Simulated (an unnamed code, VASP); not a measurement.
# ZrTeSe: VASP beside the unnamed code, part 2 of 2

Wanted: the spread between two codes on one cell, functional and k mesh. The structure shown is the start of the unnamed-code relaxation below; VASP solves that cell, so the two are compared at the walk's first step.

VASP 6.6.1 and the unnamed code.

So far. Step 3 (VASP: single point, PBEsol, start cell, pair 1): The run ends at a pressure of 0.02 GPa, with forces up to 0.019 eV/Å.

**5. The unnamed code: relaxation, PBEsol**

Level of this step: the unnamed code beside VASP: Kohn-Sham DFT, plane waves, PBEsol (unnamed code).

The two programs are compared at the cell with which this relaxation starts, whose forces are those of its first step.

The structure compared here is the start of the unnamed-code relaxation; VASP solves that cell, so the two are compared at the walk's first step.

The input, input.yaml:

```yaml
crystal:
  lattice:
    - [3.8071202804, 0.0, 0.0]
    - [-1.9035601402, 3.2970628781, 0.0]
    - [0.0, 0.0, 30.0]
  atoms:
    - { symbol: Zr, position: [0.0, 0.0, 0.3367022529] }
    - { symbol: Se, position: [0.3333333333, 0.6666666667, 0.3863554457] }
    - { symbol: Te, position: [0.6666666667, 0.3333333333, 0.273608968] }
  periodic: [true, true, false]
kpoints:
  mp_grid: { grid: [12, 12, 1] }
hamiltonian:
  xc: pbesol
  pseudopotentials: { kind: paw, paw: { folder: soft_1 }, xc_functional: pbe }
scf:
  occupations: { method: methfessel_paxton, width: 0.2 }
output:
  forces: true
  stress: true
  eigenvalues: true
  write_density: true
  write_potential: true
  elf: true
  volumetric_format: npy
relax:
  adjacent_minimum: "off"
  f_tol: 0.001
  max_steps: 60
  cell: { stress_2d_tol: 0.002 }
```

Run with:

```console
dft run input.yaml --threads 4 --pin off --max-ram 16384MiB --backend cpu --events-out ev --progress --plain --runs-dir out
```

Numbers of over 12 decimals in the logs are rounded to 6 here.

What it wrote:

```text
[...]
Crystal: 3 atoms, lattice volume = 376.569 Å³
Basis set: ecut = 420 eV, 7325 PW (Γ), exchange–correlation on 54×54×432 points (8 copies of the dense FFT grid, shifted against one another)
Bands: 27, of which v1, the nominal top of the filled ones, is band 22 counted from 1 (21 counted from 0)
Symmetry: 6 space group operations
[...]
k-points: 19 of 144 (time reversal used)
[...]
--- Relaxed structure (3 steps of the walk, 3 accepted, 1 SCFs on fresh bases) ---
[...]
cell:  # Å, volume = 376.6857 Å³
    - [3.807708, 0.0, 0]
    - [-1.903854, 3.297572, 0]
    - [0, 0, 30.0]
  atoms:
    - { symbol: Zr, position: [0, 0, 0.336697] }
    - { symbol: Se, position: [0.333333, 0.666667, 0.386355] }
    - { symbol: Te, position: [0.666667, 0.333333, 0.273614] }
[key lines of the parts left out:]
SCF converged after 7 iterations
Free energy (F): -16457.726340 eV
Fermi energy:    -4.943605 eV
P = ½ c Tr σ = 0.0015 N/m
```

The job ended after 32 s (4 threads of Arm Neoverse V1, shared host; peak memory 0.78 GiB).

**6. VASP: single point, PBEsol, start cell, pair 2**

The same cell, functional, mesh and smearing now go to VASP, with its own data sets.

The input, INCAR:

```
SYSTEM = ZrTeSe
PREC = Accurate
ENCUT = 400
EDIFF = 1E-06
NELM = 120
ISMEAR = 1
SIGMA = 0.2
LREAL = .FALSE.
ALGO = Normal
GGA = PS
NBANDS = 18
LASPH = .TRUE.
LORBIT = 11
LWAVE = .FALSE.
LCHARG = .FALSE.
ISIF = 2
LDIPOL = .TRUE.
IDIPOL = 3
DIPOL = 0.5 0.5 0.332
LVHAR = .TRUE.
GGA_COMPAT = .FALSE.
NELMDL = -8
KPAR = 2
```

The input, POSCAR:

```
ZrTeSe
1.0
    3.8071200000      0.0000000000      0.0000000000
   -1.9035600000      3.2970630000      0.0000000000
    0.0000000000      0.0000000000     30.0000000000
Zr Se Te
1 1 1
Direct
    0.0000000000      0.0000000000      0.3367022667
    0.3333333333      0.6666666667      0.3863554333
    0.6666666667      0.3333333333      0.2736089667
```

The input, KPOINTS:

```
Automatic mesh
0
Gamma
12 12 1
0 0 0
```

PAW data sets: Zr_sv, Se and Te (PBE family, release 64).

Run with:

```console
mpirun -np 2 vasp_std
```

What it wrote:

```text
[banner, memory and clock lines left out]
running    2 mpi-ranks, on    1 nodes
[...]
[... a notice as in an earlier step ...]

 LDA part: xc-table for (Slater+PW92), standard interpolation
 POSCAR, INCAR and KPOINTS ok, starting setup
[...]
entering main loop
       N       E                     dE             d eps       ncg     rms          rms(c)
DAV:   1     0.139837602218E+03    0.13984E+03   -0.88901E+03   892   0.783E+02
DAV:   2    -0.494524124550E+01   -0.14478E+03   -0.14171E+03   980   0.188E+02
DAV:   3    -0.201677016149E+02   -0.15222E+02   -0.15156E+02  1244   0.567E+01
DAV:   4    -0.209696049361E+02   -0.80190E+00   -0.80002E+00  1030   0.101E+01
[...]
DAV:  25    -0.197043914675E+02   -0.17564E-05   -0.26536E-08   638   0.461E-04    0.292E-04
DAV:  26    -0.197043937688E+02   -0.23014E-05   -0.46742E-08   658   0.569E-04    0.163E-04
DAV:  27    -0.197043940743E+02   -0.30550E-06   -0.43259E-09   596   0.252E-04
   1 F= -.19704394E+02 E0= -.19703467E+02  d E =-.278026E-02
```

From OUTCAR (step 6):

```text
  Total        0.0408544      0.0408544      0.0527883      0.0000000      0.0000000      0.0000000
  in kB        0.1738218      0.1738218      0.2245965      0.0000000      0.0000000      0.0000000
  external PRESSURE =       0.1907467 kB  Pullay stress =       0.0000000 kB

 POSITION                                       TOTAL-FORCE (eV/Angst)
 -----------------------------------------------------------------------------------
      0.00000      0.00000     10.10107         0.000000     -0.000000     -0.003611
     -0.00000      2.19804     11.59066         0.000000      0.000000      0.030225
      1.90356      1.09902      8.20827        -0.000000     -0.000000     -0.026614
 -----------------------------------------------------------------------------------
    total drift:                                0.000000     -0.000001      0.000067

  FREE ENERGIE OF THE ION-ELECTRON SYSTEM (eV)
  ---------------------------------------------------
  free  energy   TOTEN  =       -19.7043940743 eV

  energy  without entropy=      -19.7016138142  energy(sigma->0) =      -19.70346732

[... 1 part as in an earlier step ...]

[... 2 further parts left out ...]
[key lines of the parts left out:]
E-fermi :  -2.6061
```

The run ends at a pressure of 0.02 GPa, with forces up to 0.030 eV/Å.

**7. Differences**

What differs besides the data sets and the points named for the pairs above, as far as they apply: the data sets hold 44 valence electrons in the unnamed code (on its PAW soft_1 files) and 24 in VASP. Total energies have different zeros and are not compared.

At this near-relaxed geometry the largest component of a force difference is 27 meV/Å. With vacuum in the cell, a pressure given here is an average over mostly empty space and none of the material.

**8. What came out**

| Property | Result |
| --- | --- |
| r.m.s. force difference (single point, PBEsol, start cell, pair 1) | 12 meV/Å |
| r.m.s. force difference (single point, PBEsol, start cell, pair 2) | 12 meV/Å |

What this shows: The r.m.s. force difference is 12 meV/Å (single point, PBEsol, start cell, pair 1), at about the 12 meV/Å picked in this series as the mark of a large difference. The data sets hold unlike numbers of valence electrons (44 in the unnamed code and 24 in VASP), so part of the differences comes from the potentials. What causes the difference of the single point, PBEsol, start cell, pair 1 pair stays open here. What causes the difference of the single point, PBEsol, start cell, pair 2 pair stays open here. 3 further runs of this series are not shown here. Such differences can come from data sets, numerical settings and the points named under the comparisons, not from the functional's error against experiment.

[Lines on the potential files, build, host, timing and source positions are cut from VASP's logs without a mark.]

[Logs are printed without paths, hosts, clocks, repeated set-up lines and the standing remarks that a program may print on its own settings, such as how far it seeks lower states.]

[Hosts, paths, dates, database ids (printed as entryN), source tags and the programs' standing remarks are cut or masked in the printed files.]
